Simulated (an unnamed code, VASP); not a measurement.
**Cross-check of Mo2N between VASP and the unnamed code**

Wanted: the spread between two codes on one cell, functional and k mesh. The cell is taken from a series of runs on this material, whose earlier steps may have relaxed, scaled, displaced or heated it; both programs get it as it stands.

Calculated with the unnamed code; plane waves, with VASP 6.6.1 beside it; PBE.

**1. Starting point**

The cell holds 3 atoms: 1 N and 2 Mo. Its edges and angles: a = 2.717 Å, b = 2.780 Å, c = 28.600 Å, α = 90.0°, β = 90.0°, γ = 119.3°. Vacuum lies along c.

**2. VASP: zone-centre phonons, PBE**

Second derivatives magnify differences that forces hide, and they need a tight electronic threshold.

Lines of VASP's logs that name or quote its potential files are left out.

Input file INCAR:

```
SYSTEM = Mo2N
PREC = Accurate
ENCUT = 600
EDIFF = 1E-08
NELM = 120
ISMEAR = 1
SIGMA = 0.2
LREAL = .FALSE.
ALGO = Normal
GGA = PE
NBANDS = 22
LASPH = .TRUE.
LORBIT = 11
LWAVE = .FALSE.
LCHARG = .FALSE.
ISIF = 2
LDIPOL = .TRUE.
IDIPOL = 3
DIPOL = 0.5 0.5 0.35
LVHAR = .TRUE.
IBRION = 8
GGA_COMPAT = .FALSE.
NELMDL = -8
KPAR = 2
```

Input file POSCAR:

```
Mo2N
1.0
    2.7171110790      0.0000000000      0.0000000000
   -1.3585555395      2.4258631126      0.0000000000
    0.0000000000      0.0000000000     28.6000000000
N Mo
1 2
Direct
    0.0000000000      0.0000000000      0.3496503497
    0.3288244511      0.6576489022      0.3995350395
    0.6711755489      0.3423510978      0.2997656599
```

Input file KPOINTS:

```
Automatic mesh
0
Gamma
18 18 1
0 0 0
```

The projector-augmented-wave data sets are N and Mo_sv (PBE family, release 64).

Command:

```
$ mpirun -np 2 vasp_std
```

Numbers of over 12 decimals in the logs are rounded to 6 here.

Log:

```text
[banner, memory and clock lines left out]
running    2 mpi-ranks, on    1 nodes
 distrk:  each k-point on    1 cores,    2 groups
 distr:  one band on    1 cores,    1 groups

 POSCAR found type information on POSCAR N Mo
 POSCAR found :  2 types and       3 ions
 LDA part: xc-table for (Slater+PW92), standard interpolation
 POSCAR, INCAR and KPOINTS ok, starting setup
 FFT: planning ... GRIDC
 FFT: planning ... GRID_SOFT
 FFT: planning ... GRID
 WAVECAR not read
 entering main loop
       N       E                     dE             d eps       ncg     rms          rms(c)
DAV:   1     0.317163572934E+03    0.31716E+03   -0.19804E+04  5292   0.135E+03
DAV:   2    -0.119916984019E+02   -0.32916E+03   -0.31756E+03  5072   0.363E+02
DAV:   3    -0.310165931862E+02   -0.19025E+02   -0.18095E+02  5086   0.780E+01
DAV:   4    -0.316836470177E+02   -0.66705E+00   -0.64234E+00  4982   0.131E+01
DAV:   5    -0.317027533169E+02   -0.19106E-01   -0.19050E-01  5042   0.188E+00
DAV:   6    -0.317033949761E+02   -0.64166E-03   -0.64150E-03  5288   0.279E-01
DAV:   7    -0.317034063356E+02   -0.11359E-04   -0.11359E-04  5114   0.345E-02
DAV:   8    -0.317034065512E+02   -0.21565E-06   -0.21573E-06  5224   0.470E-03    0.294E+01
DAV:   9    -0.285382385809E+02    0.31652E+01   -0.21619E+01  4718   0.317E+01    0.845E+00
DAV:  10    -0.281846963402E+02    0.35354E+00   -0.39844E+00  4632   0.129E+01    0.680E+00
DAV:  11    -0.280079350683E+02    0.17676E+00   -0.91267E-01  4668   0.703E+00    0.552E-01
DAV:  12    -0.280061686558E+02    0.17664E-02   -0.41090E-02  4532   0.166E+00    0.253E-01
DAV:  13    -0.280052810347E+02    0.88762E-03   -0.30685E-03  5178   0.424E-01    0.822E-02
DAV:  14    -0.280050516597E+02    0.22938E-03   -0.51302E-04  5024   0.161E-01    0.475E-02
[...]
DAV:  22    -0.280052295870E+02   -0.13693E-04   -0.77432E-07  3528   0.219E-03    0.429E-04
DAV:  23    -0.280052352577E+02   -0.56708E-05   -0.23059E-07  3812   0.158E-03    0.408E-04
DAV:  24    -0.280052379622E+02   -0.27045E-05   -0.90111E-08  3506   0.800E-04    0.119E-04
DAV:  25    -0.280052390311E+02   -0.10689E-05   -0.38665E-08  3118   0.426E-04    0.540E-05
DAV:  26    -0.280052391886E+02   -0.15743E-06   -0.34641E-09  2854   0.175E-04    0.286E-05
DAV:  27    -0.280052392285E+02   -0.39970E-07   -0.38836E-10  2548   0.859E-05    0.472E-06
DAV:  28    -0.280052392399E+02   -0.11396E-07   -0.47887E-11  2560   0.479E-05    0.454E-06
DAV:  29    -0.280052392444E+02   -0.45120E-08    0.17724E-10  2296   0.289E-05
   1 F= -.28005239E+02 E0= -.28004703E+02  d E =-.160974E-02
 Linear response reoptimize wavefunctions to high precision
DAV:   1    -0.280052392452E+02   -0.78626E-09    0.24118E-10  2434   0.164E-05
DAV:   2    -0.280052392452E+02    0.14552E-10    0.25483E-10  2140   0.650E-06
 Linear response DOF=           6
 Linear response progress:
  Degree of freedom:   1/  6
       N       E                     dE             d eps       ncg     rms          rms(c)
RMM:   1    -0.236991645614E+00   -0.23699E+00    0.30236E-02  8411   0.228E+00
RMM:   2    -0.223432375233E+00    0.13559E-01   -0.19148E-02  6353   0.575E-01    0.243E-01
RMM:   3    -0.224654151689E+00   -0.12218E-02   -0.28835E-03  6847   0.192E-01    0.129E-01
RMM:   4    -0.226218612521E+00   -0.15645E-02   -0.62792E-04  6604   0.122E-01    0.258E-02
RMM:   5    -0.226284856642E+00   -0.66244E-04   -0.57579E-05  7551   0.316E-02    0.641E-03
RMM:   6    -0.226240866369E+00    0.43990E-04   -0.48913E-06  7198   0.792E-03    0.186E-03
RMM:   7    -0.226238923896E+00    0.19425E-05   -0.59133E-07  7309   0.260E-03    0.463E-04
RMM:   8    -0.226244998725E+00   -0.60748E-05   -0.26522E-07  7663   0.884E-04    0.144E-04
RMM:   9    -0.226244969306E+00    0.29420E-07   -0.54644E-08  7450   0.219E-04    0.378E-05
RMM:  10    -0.226244802089E+00    0.16722E-06   -0.42698E-09  7704   0.725E-05    0.131E-05
RMM:  11    -0.226244751725E+00    0.50364E-07   -0.22993E-08  7459   0.272E-05    0.427E-06
RMM:  12    -0.226244741489E+00    0.10236E-07   -0.75496E-09  7215   0.920E-06    0.158E-06
RMM:  13    -0.226244739148E+00    0.23408E-08   -0.37441E-09  6266   0.354E-06    0.480E-07
 first order change of Fermi-energy   0.16468E-02
 force on displaced ion       1 direction 1 :  -4.459   0.000   0.000
 Linear response progress:
  Degree of freedom:   2/  6
[...]
RMM:  13    -0.226876962935E+00    0.11043E-07   -0.15148E-09  7164   0.124E-05    0.188E-06
RMM:  14    -0.226876961239E+00    0.16963E-08   -0.41897E-11  6936   0.547E-06    0.106E-06
 first order change of Fermi-energy  -0.72411E-02
 force on displaced ion       1 direction 2 :  -0.000  -4.379  -0.049
 Linear response progress:
  Degree of freedom:   3/  6
       N       E                     dE             d eps       ncg     rms          rms(c)
RMM:   1    -0.347005024749E+00   -0.34701E+00   -0.23420E-01 11558   0.355E+00
RMM:   2    -0.302041176593E+00    0.44964E-01   -0.20758E-02  6077   0.123E+00    0.107E+00
RMM:   3    -0.943467964519E+00   -0.64143E+00   -0.11526E+00  8685   0.249E+00    0.403E+00
RMM:   4    -0.269832864349E+00    0.67364E+00   -0.24332E-01  7586   0.205E+00    0.386E-01
RMM:   5    -0.271163478919E+00   -0.13306E-02   -0.78124E-03  6560   0.400E-01    0.244E-01
[...]
first order change of Fermi-energy  -0.33908E-01
 force on displaced ion       1 direction 3 :   0.000  -0.075   8.557
 Linear response progress:
  Degree of freedom:   4/  6
       N       E                     dE             d eps       ncg     rms          rms(c)
RMM:   1    -0.722103187464E+00   -0.72210E+00    0.37590E+00  7623   0.205E+01
RMM:   2    -0.524961840374E+00    0.19714E+00   -0.29453E-01 10512   0.373E+00    0.200E-01
RMM:   3    -0.522782331179E+00    0.21795E-02   -0.10280E-02 14155   0.607E-01    0.109E-01
RMM:   4    -0.521025181070E+00    0.17572E-02   -0.17056E-03 15402   0.232E-01    0.427E-02
RMM:   5    -0.520803653908E+00    0.22153E-03   -0.36602E-04 16091   0.832E-02    0.415E-02
RMM:   6    -0.520759080036E+00    0.44574E-04   -0.11931E-04 14359   0.423E-02    0.869E-03
RMM:   7    -0.520879808228E+00   -0.12073E-03   -0.33802E-05 14543   0.209E-02    0.307E-03
RMM:   8    -0.520971050002E+00   -0.91242E-04   -0.41347E-05 14089   0.109E-02    0.103E-03
RMM:   9    -0.520971714839E+00   -0.66484E-06   -0.46840E-05 15322   0.508E-03    0.248E-04
RMM:  10    -0.520972956760E+00   -0.12419E-05   -0.38801E-05 16439   0.273E-03    0.147E-04
RMM:  11    -0.520974463572E+00   -0.15068E-05   -0.26646E-05 15361   0.167E-03    0.667E-05
RMM:  12    -0.520974407750E+00    0.55822E-07   -0.17541E-05 16212   0.106E-03    0.310E-05
RMM:  13    -0.520974735570E+00   -0.32782E-06   -0.11433E-05 15976   0.666E-04    0.378E-05
RMM:  14    -0.520975246712E+00   -0.51114E-06   -0.73355E-06 15243   0.454E-04    0.333E-05
[...]
RMM:  19    -0.520976362326E+00    0.31788E-07   -0.83151E-07 14442   0.604E-05    0.653E-06
RMM:  20    -0.520976426534E+00   -0.64208E-07   -0.54226E-07 14765   0.440E-05    0.482E-06
RMM:  21    -0.520976581111E+00   -0.15458E-06   -0.34953E-07 15671   0.387E-05    0.213E-06
RMM:  22    -0.520976528071E+00    0.53040E-07   -0.20324E-07 13496   0.230E-05    0.128E-06
RMM:  23    -0.520976543735E+00   -0.15664E-07   -0.14956E-07 12986   0.146E-05    0.876E-07
RMM:  24    -0.520976550298E+00   -0.65632E-08   -0.10262E-07  9889   0.102E-05    0.858E-07
RMM:  25    -0.520976569644E+00   -0.19346E-07   -0.65454E-08 13660   0.847E-06    0.142E-07
RMM:  26    -0.520976579183E+00   -0.95395E-08   -0.41183E-08 10006   0.579E-06    0.375E-07
 first order change of Fermi-energy  -0.15873E-02
 force on displaced ion       2 direction 1 :  -3.996   0.017  -0.005
 Linear response progress:
  Degree of freedom:   5/  6
       N       E                     dE             d eps       ncg     rms          rms(c)
RMM:   1    -0.731599787274E+00   -0.73160E+00    0.36825E+00  4200   0.205E+01
RMM:   2    -0.531834019157E+00    0.19977E+00   -0.29948E-01  5828   0.377E+00    0.200E-01
RMM:   3    -0.529851773767E+00    0.19822E-02   -0.12068E-02  7809   0.628E-01    0.110E-01
RMM:   4    -0.528505244314E+00    0.13465E-02   -0.20855E-03  8478   0.235E-01    0.880E-02
RMM:   5    -0.528308421942E+00    0.19682E-03   -0.56243E-04  7810   0.105E-01    0.614E-02
RMM:   6    -0.528080606723E+00    0.22782E-03   -0.12058E-04  7929   0.527E-02    0.586E-03
RMM:   7    -0.528174632366E+00   -0.94026E-04   -0.33253E-05  8458   0.208E-02    0.297E-03
RMM:   8    -0.528218191990E+00   -0.43560E-04   -0.44168E-06  8069   0.835E-03    0.178E-03
RMM:   9    -0.528256499110E+00   -0.38307E-04   -0.67857E-06  8045   0.502E-03    0.449E-04
RMM:  10    -0.528250441684E+00    0.60574E-05   -0.37144E-06  7976   0.263E-03    0.195E-04
RMM:  11    -0.528253481333E+00   -0.30396E-05   -0.35014E-06  8725   0.145E-03    0.119E-04
RMM:  12    -0.528254904396E+00   -0.14231E-05   -0.13048E-06  8375   0.876E-04    0.671E-05
RMM:  13    -0.528255988973E+00   -0.10846E-05   -0.81082E-07  8022   0.601E-04    0.179E-05
RMM:  14    -0.528255907962E+00    0.81011E-07   -0.21233E-07  8560   0.356E-04    0.205E-05
RMM:  15    -0.528256083229E+00   -0.17527E-06   -0.23613E-07  8602   0.234E-04    0.180E-05
RMM:  16    -0.528256212844E+00   -0.12962E-06   -0.16229E-07  8733   0.156E-04    0.191E-05
 first order change of Fermi-energy   0.10457E+00
 force on displaced ion       2 direction 2 :  -0.000  -3.320   0.254
 Linear response progress:
  Degree of freedom:   6/  6
       N       E                     dE             d eps       ncg     rms          rms(c)
RMM:   1    -0.125990926452E+01   -0.12599E+01    0.38112E+00  5231   0.206E+01
RMM:   2    -0.109569139113E+01    0.16422E+00   -0.94025E-01  5939   0.420E+00    0.232E+00
RMM:   3    -0.520718871810E+01   -0.41115E+01   -0.22290E+00  8141   0.670E+00    0.111E+01
RMM:   4    -0.803064280261E+00    0.44041E+01   -0.16080E+00  8470   0.532E+00    0.608E-01
RMM:   5    -0.790184448540E+00    0.12880E-01   -0.58532E-02  7984   0.110E+00    0.167E-01
RMM:   6    -0.791063286689E+00   -0.87884E-03   -0.76659E-03  8645   0.358E-01    0.688E-02
RMM:   7    -0.791392534347E+00   -0.32925E-03   -0.77361E-04  8362   0.144E-01    0.457E-02
RMM:   8    -0.791681606402E+00   -0.28907E-03   -0.86263E-04  8505   0.734E-02    0.168E-02
RMM:   9    -0.791788153436E+00   -0.10655E-03   -0.19802E-04  8472   0.343E-02    0.948E-03
RMM:  10    -0.791946860228E+00   -0.15871E-03   -0.11434E-04  7884   0.213E-02    0.396E-03
RMM:  11    -0.791979650647E+00   -0.32790E-04   -0.39813E-05  8708   0.112E-02    0.203E-03
RMM:  12    -0.792015449522E+00   -0.35799E-04   -0.41291E-05  7380   0.862E-03    0.120E-03
RMM:  13    -0.792021589245E+00   -0.61397E-05   -0.13502E-05  8048   0.499E-03    0.652E-04
RMM:  14    -0.792009952782E+00    0.11636E-04   -0.97682E-06  7571   0.329E-03    0.775E-04
[...]
RMM:  19    -0.791976233503E+00   -0.21492E-06   -0.76491E-07  8163   0.352E-04    0.353E-05
RMM:  20    -0.791977537915E+00   -0.13044E-05   -0.58015E-07  7911   0.218E-04    0.335E-05
RMM:  21    -0.791979322368E+00   -0.17845E-05   -0.35678E-07  8029   0.184E-04    0.275E-05
RMM:  22    -0.791980555045E+00   -0.12327E-05   -0.16037E-07  7861   0.114E-04    0.187E-05
RMM:  23    -0.791981974461E+00   -0.14194E-05   -0.68025E-08  7619   0.998E-05    0.107E-05
RMM:  24    -0.791982293260E+00   -0.31880E-06   -0.43359E-08  7690   0.581E-05    0.265E-06
RMM:  25    -0.791982442144E+00   -0.14888E-06   -0.16227E-08  7197   0.346E-05    0.205E-06
RMM:  26    -0.791982438473E+00    0.36715E-08   -0.14787E-09  7279   0.217E-05    0.215E-06
 first order change of Fermi-energy  -0.37693E+00
 force on displaced ion       2 direction 3 :  -0.000   0.315 -44.638
 Linear response finished
```

OUTCAR, selected parts (step 2):

```text
ion  position               nearest neighbor table
   1  0.000  0.000  0.350-   2 2.14   3 2.14   3 2.14   2 2.14   3 2.14   2 2.14
   2  0.329  0.658  0.400-   1 2.14   1 2.14   1 2.14   3 3.25   3 3.25   3 3.30
   3  0.671  0.342  0.300-   1 2.14   1 2.14   1 2.14   2 3.25   2 3.25   2 3.30

  LATTYP: Found a base centered orthorhombic cell.
 ALAT       =     2.7171110790
 B/A-ratio  =     1.7856193892
 C/A-ratio  =    10.5258854601

 Subroutine GETGRP returns: Found  4 space group operations
 (whereof  2 operations were pure point group operations)

The static configuration has the point symmetry C_1h.
 The point group associated with its full space group is C_2h.

 Found     91 irreducible k-points:

   k-points           NKPTS =     91   k-points in BZ     NKDIM =     91   number of bands    NBANDS=     22

   dimension x,y,z NGX =    24 NGY =   24 NGZ =  240
   dimension x,y,z NGXF=    48 NGYF=   48 NGZF=  480

   ENCUT  =  600.0 eV  44.10 Ry    6.64 a.u.   5.43  5.55 57.12*2*pi/ulx,y,z

   NELECT =      33.0000    total number of electrons

 k-points in reciprocal lattice and weights: Automatic mesh
   0.00000000  0.00000000  0.00000000       0.003
   0.05555556 -0.00000000  0.00000000       0.012
   0.11111111 -0.00000000  0.00000000       0.012
   0.16666667 -0.00000000  0.00000000       0.012
   0.22222222 -0.00000000  0.00000000       0.012
   0.27777778  0.00000000  0.00000000       0.012
   0.33333333 -0.00000000  0.00000000       0.012
   0.38888889 -0.00000000  0.00000000       0.012
   0.44444444 -0.00000000  0.00000000       0.012
[...]
0.11111111  0.44444444  0.00000000       0.006
   0.00000000  0.50000000  0.00000000       0.003

 dipolmoment           0.000000      0.000000     -0.000000 electrons x Angstroem

 average (electrostatic) potential at core
       1 -72.0308       2 -83.7436       3 -83.7436

  Total        2.3436828      0.7517268      0.0630326      0.0000000     -0.0019307      0.0000000
  in kB       19.9190995      6.3889704      0.5357176      0.0000000     -0.0164090      0.0000000
  external PRESSURE =       8.9479292 kB  Pullay stress =       0.0000000 kB

  energy-cutoff  :      600.00
  volume of cell :      188.51
      direct lattice vectors                 reciprocal lattice vectors
     2.717111079  0.000000000  0.000000000     0.368037953  0.206112207  0.000000000
    -1.358555539  2.425863113  0.000000000     0.000000000  0.412224414  0.000000000
     0.000000000  0.000000000 28.600000000     0.000000000  0.000000000  0.034965035

 POSITION                                       TOTAL-FORCE (eV/Angst)
 -----------------------------------------------------------------------------------
      0.00000      0.00000     10.00000         0.000000      0.000000      0.000000
     -0.00000      1.59537     11.42670         0.000000     -0.000709      0.044129
      1.35856      0.83050      8.57330        -0.000000      0.000709     -0.044129
 -----------------------------------------------------------------------------------
    total drift:                                0.000000     -0.000001     -0.000052

 Eigenvectors and eigenvalues of the dynamical matrix
 ----------------------------------------------------

   1 f  =   19.983366 THz   125.559189 2PiTHz  666.573325 cm-1    82.644522 meV
             X         Y         Z           dx          dy          dz
      0.000000  0.000000 10.000000     0.000000    0.001329    0.522963
     -0.000000  1.595366 11.426702     0.000000   -0.000369   -0.602705
      1.358556  0.830497  8.573298    -0.000000   -0.000369   -0.602705

   2 f  =    9.138812 THz    57.420849 2PiTHz  304.837956 cm-1    37.795073 meV
             X         Y         Z           dx          dy          dz
      0.000000  0.000000 10.000000    -0.965396    0.000000    0.000000
     -0.000000  1.595366 11.426702     0.184404   -0.000000    0.000000
      1.358556  0.830497  8.573298     0.184404   -0.000000   -0.000000

   3 f  =    9.054379 THz    56.890340 2PiTHz  302.021568 cm-1    37.445885 meV
             X         Y         Z           dx          dy          dz
      0.000000  0.000000 10.000000     0.000000    0.965659    0.001341
     -0.000000  1.595366 11.426702    -0.000000   -0.183705    0.001759
      1.358556  0.830497  8.573298    -0.000000   -0.183705    0.001759

   4 f  =    5.893597 THz    37.030564 2PiTHz  196.589243 cm-1    24.373949 meV
             X         Y         Z           dx          dy          dz
      0.000000  0.000000 10.000000     0.000000    0.000000    0.000000
     -0.000000  1.595366 11.426702    -0.000000   -0.043081    0.705793
      1.358556  0.830497  8.573298     0.000000    0.043081   -0.705793

   5 f  =    3.830985 THz    24.070786 2PiTHz  127.787890 cm-1    15.843672 meV
             X         Y         Z           dx          dy          dz
      0.000000  0.000000 10.000000     0.000000    0.000000   -0.000000
     -0.000000  1.595366 11.426702     0.707107    0.000000    0.000000
      1.358556  0.830497  8.573298    -0.707107    0.000000   -0.000000

   6 f  =    3.361029 THz    21.117967 2PiTHz  112.111856 cm-1    13.900092 meV
             X         Y         Z           dx          dy          dz
      0.000000  0.000000 10.000000    -0.000000   -0.000000    0.000000
     -0.000000  1.595366 11.426702    -0.000000   -0.705793   -0.043081
      1.358556  0.830497  8.573298     0.000000    0.705793    0.043081

   7 f/i=    0.000084 THz     0.000531 2PiTHz    0.002816 cm-1     0.000349 meV
             X         Y         Z           dx          dy          dz
      0.000000  0.000000 10.000000     0.260787   -0.000000    0.000000
     -0.000000  1.595366 11.426702     0.682638   -0.000000    0.000000
      1.358556  0.830497  8.573298     0.682638   -0.000000    0.000000

   8 f/i=    0.009173 THz     0.057633 2PiTHz    0.305966 cm-1     0.037935 meV
             X         Y         Z           dx          dy          dz
      0.000000  0.000000 10.000000     0.000000    0.259800   -0.000062
     -0.000000  1.595366 11.426702     0.000000    0.682826   -0.000159
      1.358556  0.830497  8.573298     0.000000    0.682826   -0.000159

   9 f/i=   18.866108 THz   118.539251 2PiTHz  629.305617 cm-1    78.023917 meV
             X         Y         Z           dx          dy          dz
      0.000000  0.000000 10.000000     0.000000    0.002316   -0.852354
     -0.000000  1.595366 11.426702     0.000000   -0.000565   -0.369788
      1.358556  0.830497  8.573298     0.000000   -0.000565   -0.369788

 ELASTIC MODULI CONTR FROM IONIC RELAXATION (kBar)
 Direction    XX          YY          ZZ          XY          YZ          ZX
 --------------------------------------------------------------------------------
 XX        -227.5269   -187.7244   -267.6599     -0.0000     60.1936      0.0000
 YY        -187.7244   -406.8385   -357.4908     -0.0000    -48.1548      0.0000
 ZZ        -267.6599   -357.4908   -388.9900     -0.0000     17.7565      0.0000
 XY          -0.0000     -0.0000     -0.0000    -15.9560      0.0000     48.0698
 YZ          60.1936    -48.1548     17.7565      0.0000    -53.9016     -0.0000
 ZX           0.0000      0.0000      0.0000     48.0698     -0.0000   -144.8176
 --------------------------------------------------------------------------------

 vacuum level on the upper side and lower side of the slab         3.472         3.472
```

This run has no spin polarisation, so a moment on Mo, if there is one, isn't seen. Its electron count is odd, so without a moment it is a metal by construction. Energies printed during the response cycles are not total energies of the cell.

**Correction: the dipole correction in a response run**

The input of VASP's phonon run in step 2 combines linear response (IBRION = 8) with the dipole correction (LDIPOL). VASP doesn't warn of that, but in this version the combination can spoil the modes that move atoms along the normal. The modes show it: a free slab can be moved in any direction at no cost, so three of them must be zero, yet only two lie within 10 cm⁻¹ of zero.

The rerun leaves the dipole correction out. Changes to INCAR:

```diff
-LDIPOL = .TRUE.
-IDIPOL = 3
-DIPOL = 0.5 0.5 0.35
-LVHAR = .TRUE.
-KPAR = 2
+KPAR = 8
```

KPAR shares the k points among the ranks. Before and after:

| run | LDIPOL |
| --- | --- |
| first run | on |
| rerun | off |
| finite displacements | on |

The modes in cm⁻¹, with imaginary ones negative and each column sorted, so that a row need not be the same vibration throughout:

| no. | first run | rerun | finite displacements |
| --- | --- | --- | --- |
| 1 | -629.3 | -0.5 | -0.1 |
| 2 | -0.3 | 0.0 | 0.0 |
| 3 | 0.0 | 0.0 | 0.0 |
| 4 | 112.1 | 111.9 | 111.8 |
| 5 | 127.8 | 127.8 | 127.6 |
| 6 | 196.6 | 196.8 | 196.7 |
| 7 | 302.0 | 302.0 | 301.5 |
| 8 | 304.8 | 304.8 | 304.4 |
| 9 | 666.6 | 571.0 | 571.3 |

Finite displacements (IBRION = 6) are an independent check, and do work with the dipole correction. Row by row, the rerun and that check differ by at most 0.5 cm⁻¹. The first run was on 2 MPI ranks of Intel Xeon 6975P-C (Granite Rapids), shared host. The new runs used another build of VASP 6.6.1, on 8 MPI ranks of AMD EPYC (Zen 3) in a virtual machine, shared host.

Row by row, the first run and the rerun differ most at no. 1 (-629.3 against -0.5 cm⁻¹) and no. 9 (666.6 against 571.0 cm⁻¹). The new values replace the first ones. The other numbers above are still those of the first settings.

(Continued in part 2 of 2.)

[Lines on the potential files, build, host, timing and source positions are cut from VASP's logs without a mark.]

[Logs are printed without paths, hosts, clocks, repeated set-up lines and the standing remarks that a program may print on its own settings, such as how far it seeks lower states.]

[Hosts, paths, dates, database ids (printed as entryN), source tags and the programs' standing remarks are cut or masked in the printed files.]

[VASP runs that did not converge can be left out without a line of their own.]
